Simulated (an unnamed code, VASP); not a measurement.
# CuI (Marshite): VASP beside the unnamed code, part 2 of 2

Wanted: the spread between two codes on one cell, functional and k mesh.

VASP 6.6.1 and the unnamed code.

So far: The structure; the unnamed code: G0W0 gap, PBE.

The database entry behind the starting cell differs from later determinations by our own check (about 0.15 % long (mineral sample)), so it need not match the best structure at ambient conditions.

In doubt: one-shot GW on d or f shells is unsure, so the values of those runs are not to be relied on.

### Step 3. VASP: G0W0 gap, PBE

Level of this step: G0W0 on PBE; plane waves and PAW (Cu_GW, I_GW) (VASP).

The same cell, functional and mesh now go to VASP, with its own data sets and cutoff.

Lines of VASP's logs that name or quote its potential files are left out.

The run reads the wave functions of an earlier VASP run, which isn't shown here.

The input, INCAR:

```
SYSTEM = CuI
PREC = Accurate
ENCUT = 440
ISMEAR = 0
SIGMA = 0.01
LREAL = .FALSE.
GGA = PE
NBANDS = 128
LASPH = .TRUE.
ALGO = EVGW0
NELMGW = 1
ENCUTGW = 100
NOMEGA = 48
PRECFOCK = Fast
NBANDSGW = 24
LWAVE = .FALSE.
LCHARG = .FALSE.
```

The input, POSCAR:

```
CuI
1.0
    0.0000000000      3.0315000000      3.0315000000
    3.0315000000      0.0000000000      3.0315000000
    3.0315000000      3.0315000000      0.0000000000
Cu I
1 1
Direct
    0.2500000000      0.2500000000      0.2500000000
    0.0000000000      0.0000000000      0.0000000000
```

The input, KPOINTS:

```
Automatic mesh
0
Gamma
4 4 4
0 0 0
```

PAW data sets: Cu_GW and I_GW (PBE family, release 64).

The run is started by

```
> mpirun -np 8 vasp_std
```

Numbers of over 12 decimals in the logs are rounded to 6 here.

The log of the run:

```text
[banner, memory and clock lines left out]
running    8 mpi-ranks, on    1 nodes
 distrk:  each k-point on    8 cores,    1 groups
 distr:  one band on    1 cores,    8 groups

 POSCAR found type information on POSCAR CuI
 POSCAR found :  2 types and       2 ions
|                                                                             |
|           W    W    AA    RRRRR   N    N  II  N    N   GGGG   !!!           |
|           W    W   A  A   R    R  NN   N  II  NN   N  G    G  !!!           |
|           W    W  A    A  R    R  N N  N  II  N N  N  G       !!!           |
|           W WW W  AAAAAA  RRRRR   N  N N  II  N  N N  G  GGG   !            |
|           WW  WW  A    A  R   R   N   NN  II  N   NN  G    G                |
|           W    W  A    A  R    R  N    N  II  N    N   GGGG   !!!           |
|                                                                             |
|     For optimal performance we recommend to set                             |
|       NCORE = 2 up to number-of-cores-per-socket                            |
|     NCORE specifies how many cores store one orbital (NPAR=cpu/NCORE).      |
|     This setting can greatly improve the performance of VASP for DFT.       |
|     The default, NCORE=1 might be grossly inefficient on modern             |
|     multi-core architectures or massively parallel machines. Do your [...]  |
|     Unfortunately you need to use the default for GW and RPA                |
|     calculations (for HF NCORE is supported but not extensively tested      |
|     yet).                                                                   |
|                                                                             |

|                                                                             |
|           W    W    AA    RRRRR   N    N  II  N    N   GGGG   !!!           |
|           W    W   A  A   R    R  NN   N  II  NN   N  G    G  !!!           |
|           W    W  A    A  R    R  N N  N  II  N N  N  G       !!!           |
|           W WW W  AAAAAA  RRRRR   N  N N  II  N  N N  G  GGG   !            |
|           WW  WW  A    A  R   R   N   NN  II  N   NN  G    G                |
|           W    W  A    A  R    R  N    N  II  N    N   GGGG   !!!           |
|                                                                             |
|     The default for ENCUTGWSOFT is different in this version of VASP.       |
|     please manually set ENCUTGWSOFT =100 in the INCAR file.                 |
|                                                                             |

 LDA part: xc-table for (Slater+PW92), standard interpolation
 found WAVECAR, reading the header
 POSCAR, INCAR and KPOINTS ok, starting setup
 FFT: planning ... GRIDC
 FFT: planning ... GRID_SOFT
 FFT: planning ... GRID
 reading WAVECAR
 the WAVECAR file was read successfully
 initial charge from wavefunction

 The Fermi energy was updated, please check that it is located mid-gap
 values below the HOMO (VB) or above the LUMO (CB) will cause erroneous energies
 E-fermi :   4.5312

 calculate exact exchange contribution
 the WAVEDER file was read successfully
energies w=
    0.000    0.000    0.497    0.000    0.992    0.000    1.482    0.000
    1.967    0.000    2.445    0.000    2.915    0.000    3.377    0.000
    3.830    0.000    4.274    0.000    4.711    0.000    5.140    0.000
    5.564    0.000    5.982    0.000    6.397    0.000    6.809    0.000
    7.221    0.000    7.635    0.000    8.051    0.000    8.472    0.000
    8.900    0.000    9.338    0.000    9.788    0.000   10.254    0.000
   10.738    0.000   11.244    0.000   11.777    0.000   12.342    0.000
   12.946    0.000   13.595    0.000   14.300    0.000   15.070    0.000
   15.921    0.000   16.870    0.000   17.939    0.000   19.159    0.000
   20.568    0.000   22.221    0.000   24.192    0.000   26.589    0.000
   29.570    0.000   33.384    0.000   38.437    0.000   45.443    0.000
   55.790    0.000   72.565    0.000  104.330    0.000  186.884    0.000
 responsefunction array rank=     144
 LDA part: xc-table for (Slater+PW92), standard interpolation

 allocating   6 responsefunctions rank=   144
 shmem allocating  48 responsefunctions rank=   144
 response function shared by NCSHMEM nodes    1
 Doing            6  frequencies on each core in blocks of           48
NQ=   1    0.0000    0.0000    0.0000,
|.........|.........|.........|.........|.........|.........|.........|.........
 performed        186000 updates of chi_q(r,r)
 total number of BLAS operations         27.96 Gflops
NQ=   2    0.2500    0.0000    0.0000,
|.........|.........|.........|.........|.........|.........|.........|.........
 performed        544000 updates of chi_q(r,r)
 total number of BLAS operations         77.90 Gflops
NQ=   3    0.5000    0.0000    0.0000,
|.........|.........|.........|.........|.........|.........|.........|.........
 performed        853000 updates of chi_q(r,r)
 total number of BLAS operations        113.52 Gflops
NQ=   4    0.2500    0.2500    0.0000,
|.........|.........|.........|.........|.........|.........|.........|.........
 performed       1211000 updates of chi_q(r,r)
 total number of BLAS operations        164.21 Gflops
NQ=   5    0.5000    0.2500    0.0000,
|.........|.........|.........|.........|.........|.........|.........|.........
 performed       1704000 updates of chi_q(r,r)
 total number of BLAS operations        224.91 Gflops
NQ=   6   -0.2500    0.2500    0.0000,
|.........|.........|.........|.........|.........|.........|.........|.........
 performed       2148000 updates of chi_q(r,r)
 total number of BLAS operations        280.45 Gflops
NQ=   7    0.5000    0.5000    0.0000,
|.........|.........|.........|.........|.........|.........|.........|.........
 performed       2420000 updates of chi_q(r,r)
 total number of BLAS operations        309.76 Gflops
NQ=   8   -0.2500    0.5000    0.2500,
|.........|.........|.........|.........|.........|.........|.........|.........
 performed       2765000 updates of chi_q(r,r)
 total number of BLAS operations        347.00 Gflops
 resolving degeneracies of screened two electron integrals

 calculate QP shifts <psi_nk| G(iteration)W_0 |psi_nk>: iteration 1
 entering main loop
```

From OUTCAR (step 3):

```text
ion  position               nearest neighbor table
   1  0.250  0.250  0.250-   2 2.63   2 2.63   2 2.63   2 2.63
   2  0.000  0.000  0.000-   1 2.63   1 2.63   1 2.63   1 2.63

  LATTYP: Found a face centered cubic cell.
 ALAT       =     6.0630000000

 Subroutine GETGRP returns: Found 24 space group operations
 (whereof 24 operations were pure point group operations)

The static configuration has the point symmetry T_d .

 Found      8 irreducible k-points:

   k-points           NKPTS =      8   k-points in BZ     NKDIM =     64   number of bands    NBANDS=    128

   dimension x,y,z NGX =    30 NGY =   30 NGZ =   30
   dimension x,y,z NGXF=    60 NGYF=   60 NGZF=   60

   ENCUT  =  440.0 eV  32.34 Ry    5.69 a.u.   7.33  7.33  7.33*2*pi/ulx,y,z

   NELECT =      18.0000    total number of electrons

  energy-cutoff  :      440.00
  volume of cell :       55.72
      direct lattice vectors                 reciprocal lattice vectors
     0.000000000  3.031500000  3.031500000    -0.164934851  0.164934851  0.164934851
     3.031500000  0.000000000  3.031500000     0.164934851 -0.164934851  0.164934851
     3.031500000  3.031500000  0.000000000     0.164934851  0.164934851 -0.164934851

 k-points in reciprocal lattice and weights: Automatic mesh
   0.00000000  0.00000000  0.00000000       0.016
   0.25000000  0.00000000  0.00000000       0.125
   0.50000000  0.00000000  0.00000000       0.062
   0.25000000  0.25000000  0.00000000       0.094
   0.50000000  0.25000000  0.00000000       0.375
  -0.25000000  0.25000000  0.00000000       0.188
   0.50000000  0.50000000  0.00000000       0.047
  -0.25000000  0.50000000  0.25000000       0.094

 E-fermi :   4.5312

 QP shifts <psi_nk| G(iteration)W_0 |psi_nk>: iteration 1
 for sc-GW calculations column KS-energies equals QP-energies in previous step
 and V_xc(KS)=  KS-energies - (<T + V_ion + V_H > + <T+V_H+V_ion>^1  + <V_x>^1)
 k-point   1 :       0.0000    0.0000    0.0000
  band No.  KS-energies  QP-energies   sigma(KS)   V_xc(KS)     V^pw_x(r,r')   Z            occupation Imag(sigma)
    ...
      6       2.1237       1.3403     -20.1077     -18.8701     -28.3490       0.6329       2.0000       0.2347
      7       3.9765       3.2730     -17.9929     -16.9940     -23.0786       0.7043       2.0000       0.1433
      8       3.9765       3.2730     -17.9929     -16.9940     -23.0786       0.7043       2.0000       0.1433
      9       3.9765       3.2730     -17.9929     -16.9940     -23.0786       0.7043       2.0000       0.1433
     10       5.0859       5.5038      -8.7803      -9.3167      -4.9214       0.7790       0.0000      -0.0867
     11       8.8559       9.1063      -8.9428      -9.2708      -4.7717       0.7632       0.0000      -0.1206
     12       8.8559       9.1063      -8.9428      -9.2708      -4.7717       0.7632       0.0000      -0.1206
     13       8.8559       9.1063      -8.9428      -9.2708      -4.7717       0.7632       0.0000      -0.1206
    ...

 k-point   2 :       0.2500    0.0000    0.0000
  band No.  KS-energies  QP-energies   sigma(KS)   V_xc(KS)     V^pw_x(r,r')   Z            occupation Imag(sigma)
    ...
      6       2.1146       1.3355     -20.0628     -18.8292     -28.3014       0.6316       2.0000       0.2362
      7       2.7012       1.9506     -19.3999     -18.2520     -26.6492       0.6539       2.0000       0.2064
      8       3.6056       2.8682     -17.9896     -16.9305     -23.3992       0.6963       2.0000       0.1535
      9       3.6056       2.8682     -17.9896     -16.9305     -23.3992       0.6963       2.0000       0.1535
     10       6.2247       6.6301      -9.0964      -9.6209      -5.1463       0.7729       0.0000      -0.0966
     11       9.4114       9.6800      -9.1338      -9.4883      -4.9000       0.7579       0.0000      -0.1325
     12       9.4114       9.6800      -9.1338      -9.4883      -4.9000       0.7579       0.0000      -0.1325
     13       9.4484       9.6943      -9.0715      -9.3952      -4.8712       0.7596       0.0000      -0.1377
    ...

 k-point   3 :       0.5000    0.0000    0.0000
  band No.  KS-energies  QP-energies   sigma(KS)   V_xc(KS)     V^pw_x(r,r')   Z            occupation Imag(sigma)
    ...
      6       2.1518       1.3775     -20.1878     -18.9629     -28.4840       0.6320       2.0000       0.2371
      7       2.1963       1.4285     -19.9643     -18.7498     -28.1855       0.6322       2.0000       0.2452
      8       3.2672       2.5014     -17.9582     -16.8452     -23.6622       0.6881       2.0000       0.1638
      9       3.2672       2.5014     -17.9582     -16.8452     -23.6622       0.6881       2.0000       0.1638
     10       6.1126       6.4856      -9.2911      -9.7733      -5.5325       0.7736       0.0000      -0.0939
     11       9.3970       9.6268      -9.1691      -9.4716      -5.1183       0.7597       0.0000      -0.1292
     12       9.3970       9.6268      -9.1691      -9.4716      -5.1183       0.7597       0.0000      -0.1292
     13      11.3674      11.3998      -7.9651      -8.0080      -3.4148       0.7553       0.0000      -0.2214
    ...

 k-point   4 :       0.2500    0.2500    0.0000
  band No.  KS-energies  QP-energies   sigma(KS)   V_xc(KS)     V^pw_x(r,r')   Z            occupation Imag(sigma)
    ...
      6       2.1673       1.3837     -20.2232     -18.9890     -28.5204       0.6350       2.0000       0.2340
      7       2.8808       2.1552     -19.2823     -18.1861     -26.1979       0.6619       2.0000       0.1933
      8       3.0970       2.3314     -18.2911     -17.1610     -24.4090       0.6775       2.0000       0.1751
      9       3.0970       2.3314     -18.2911     -17.1610     -24.4090       0.6775       2.0000       0.1751
     10       7.1775       7.6038     -10.0744     -10.6351      -6.2265       0.7604       0.0000      -0.1045
     11       7.3634       7.4908      -8.2603      -8.4242      -4.4696       0.7772       0.0000      -0.1030
     12      10.7673      11.0894      -9.4603      -9.8886      -4.9096       0.7521       0.0000      -0.1849
     13      10.7673      11.0894      -9.4603      -9.8886      -4.9096       0.7521       0.0000      -0.1849
    ...

[... 4 further parts left out ...]
```

### Step 4. Comparison

Known differences besides the potentials themselves: the two programs' PAW sets differ in cores and partial waves; the data sets hold 36 valence electrons in the unnamed code (default PAW (the set named soft_2) files) and 18 in VASP; the cutoff is 420 eV in the unnamed code and 440 eV in VASP; the unnamed code integrates over frequency by contour deformation, VASP on a grid of NOMEGA points. Total energies have different zeros and are not compared.

Both answers:

| quantity | unnamed code | VASP | difference |
| --- | --- | --- | --- |
| G0W0 gap on the mesh (eV) | 2.04 | 2.23 | -0.19 |
| PBE gap under it (eV) | 1.12 | 1.11 | +0.01 |

### Step 5. What the set-up changes

Further runs change the set-up of one program: the unnamed code's method, potentials or start, or VASP's data sets, cutoff or form of LDA. The table gives the unnamed code less VASP for each quantity, since a change that brings one quantity closer may part another.

```csv
run,G0W0 gap on the mesh (eV),PBE gap under it (eV)
as above,-0.19,0.0090
The unnamed code's larger PAW set (cutoff 1050 eV),-0.19,0.0082
norm-conserving potentials (cutoff 1252 eV),-0.16,0.026
```

Wall times of the further runs, in the table's order: the unnamed code 23 s and the unnamed code 23 s, on 4 threads of Arm Neoverse V1, shared host.

### Step 6. Summary of results

- difference in G0W0 gap on the mesh (G0W0 gap, PBE): -0.19 eV

The difference in G0W0 gap on the mesh is -0.19 eV (G0W0 gap, PBE), beyond the 0.15 eV picked in this series as the mark of a large difference. G0W0 gap, PBE, norm-conserving potentials (cutoff 1252 eV): the difference in PBE gap under it goes from 0.0090 to 0.026 eV. Such differences can come from data sets, numerical settings and the points named under the comparisons, not from the functional's error against experiment.

### Rerun on a finer frequency grid

One setting of VASP's run of step 3 needs a second look, although the log doesn't warn of it: the frequency grid. The input set NOMEGA = 48 and nothing else about the grid, which reaches 187 eV with a spacing of 0.47 eV near 10 eV. Unless CSHIFT is set, fewer frequencies also mean a wider broadening of the response, and a wide broadening shifts the quasiparticle levels.

The rerun takes more frequencies, sets the end of the grid's dense part (OMEGAMAX), and fixes CSHIFT so that grid and broadening can be tested one at a time. After a fresh ground state and empty bands, the GW step runs with these changes:

```diff
-NOMEGA = 48
+NOMEGA = 384
+MAXMEM = 1400
+OMEGAMAX = 30
+CSHIFT = 0.2
```

MAXMEM only caps each rank's memory. Started by `mpirun -np 8 vasp_std`, it gives these band edges in OUTCAR:

```text
 k-point   1 :       0.0000    0.0000    0.0000
  band No.  KS-energies  QP-energies   sigma(KS)   V_xc(KS)     V^pw_x(r,r')   Z            occupation Imag(sigma)
    ...
      9       3.9764       3.3041     -17.9578     -16.9944     -23.0782       0.6979       2.0000       0.0667
     10       5.0859       5.4849      -8.7963      -9.3168      -4.9214       0.7666       0.0000      -0.0526
```

The series that tests it:

| run | NOMEGA | OMEGAMAX (eV) | CSHIFT (eV) | spacing near 10 eV (eV) | gap (eV) |
| --- | --- | --- | --- | --- | --- |
| first run | 48 | default | default | 0.47 | 2.231 |
| the same again | 48 | default | default | 0.47 | 2.231 |
| test | 192 | 30 | 0.4 | 0.29 | 2.231 |
| test | 192 | 30 | 0.2 | 0.29 | 2.181 |
| rerun | 384 | 30 | 0.2 | 0.15 | 2.181 |
| test | 384 | 30 | 0.1 | 0.15 | 2.164 |

Doubling the grid from 192 to 384 points moves the gap by under 1 meV. Halving the broadening from 0.4 to 0.2 eV moves it by 50 meV, and halving it again by 17 meV. So the frequency integration is now good to about 0.04 eV. The first run was on 8 MPI ranks of Intel Xeon Platinum 8488C (Sapphire Rapids), shared host. The new runs used another build of VASP 6.6.1, on 8 MPI ranks of AMD EPYC (Zen 3) in a virtual machine, shared host.

The quasiparticle gap on this mesh is 2.18 eV, not 2.23 eV: the first grid put it 0.05 eV (2 %) too high. The GW correction to the starting gap is +1.07 eV in place of +1.12 eV. Anything else that rests on VASP's first quasiparticle levels still carries the first grid's error. Convergence in the bands, the response cutoff and the k mesh is a separate matter, which this test doesn't settle.

Beside the unnamed code, whose run is unchanged:

| quantity (eV) | unnamed code | VASP, first | VASP, rerun | difference, first | difference, rerun |
| --- | --- | --- | --- | --- | --- |
| G0W0 gap | 2.04 | 2.23 | 2.18 | -0.19 | -0.14 |

The two programs' G0W0 gaps were 0.19 eV apart, and now are 0.14 eV apart. Part of the first difference came from VASP's frequency grid.

[Lines on the potential files, build, host, timing and source positions are cut from VASP's logs without a mark.]

[Logs are printed without paths, hosts, clocks, repeated set-up lines and the standing remarks that a program may print on its own settings, such as how far it seeks lower states.]

[Hosts, paths, dates, database ids (printed as entryN), source tags and the programs' standing remarks are cut or masked in the printed files.]
